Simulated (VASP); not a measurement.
Runs of VASP 6.6.1 on Rh (an interface model). The cell holds a interface, 11 atoms: a = 2.708 Å, b = 2.708 Å, c = 24.330 Å, α = 90.00°, β = 90.00°, γ = 120.00°. The cell was built by a generator and needn't be a form met in nature.

```tsv
task	level	cell	k mesh	smearing	mesh quality	gap on the mesh (eV)	pressure (GPa)	largest force (eV/Å)
single point	PBE	as given	20 × 20 × 4	methfessel-paxton 0.1 eV	not flagged	none	0.1	0.01
single point	PBE	as given	6 × 6 × 1	methfessel-paxton 0.1 eV	coarse	none	0.7	0.09
single point	PBE	as given	29 × 29 × 5	methfessel-paxton 0.1 eV	not flagged	none	0.1	0.01
single point	PBE+D3(BJ)	as given	20 × 20 × 4	methfessel-paxton 0.1 eV	not flagged	none	(a)	0.01
relaxation of cell and atoms	PBE	relaxed	20 × 20 × 4	methfessel-paxton 0.1 eV	not flagged	none	0.2	-
single point	PBE	as given	20 × 20 × 4	gaussian 0.6 eV	not flagged	none	(b)	0.11
```

Alike in all rows: potentials or basis VASP PAW PBE potentials, release 64 (Rh_pv); no spin polarisation; cutoff (eV) 520.

Task: Fill in the values left out.

Result: (a) -7.4; (b) 2.8.

Caveats: some runs use coarse meshes.

A k mesh can miss the band edges, and the runs leave out spin-orbit coupling on Rh.

A gap of «none» marks a metal or a gap under the smearing width.

Wall-clock times with 11 atoms in the input: PBE+D3(BJ) single point, 14 min; PBE single point (4 runs), 73 s to 42 min each; PBE cell relaxation, 60 min. They ran on 4 MPI ranks of Intel Xeon Platinum 8488C (Sapphire Rapids). Launch command: `mpirun -np 4 vasp_std > vasp.out`. Each time covers all that its run computed. The hosts were shared, so the times are rough.

Refining the calculation:

The output of one of the VASP runs behind these results (Rh, PBE, 20×20×4 mesh) holds a warning:

```
Your highest band is occupied at some k-points! Unless you are
performing a calculation for an insulator or semiconductor, without
unoccupied bands, you have included TOO FEW BANDS!! Please increase
the parameter NBANDS in file INCAR to ensure that the highest band
is unoccupied at all k-points. It is always recommended to include
a few unoccupied bands to accelerate the convergence of
molecular-dynamics runs (even for insulators or semiconductors),
since the presence of unoccupied bands improves wavefunction
prediction and helps to suppress 'band-crossings'.
```

With 99 bands the highest one wasn't always empty. A run without an empty band can't tell whether further states should be occupied, and if they should, its results are off.

So the calculation was run again with this line in the INCAR, all else as before:

```
NBANDS = 139
```

The warning no longer appears.

|  | first run | second run |
| --- | --- | --- |
| pressure (GPa) | 2.81 | 2.81 |
| largest force on an atom (eV/Å) | 0.105 | 0.105 |

Here the values hardly move, which could only be known by checking.

Both runs used VASP 6.6.1, the later one in a build with local bug fixes. The second took 169 min on one core of an Intel Xeon Platinum 8375C, on a shared host.
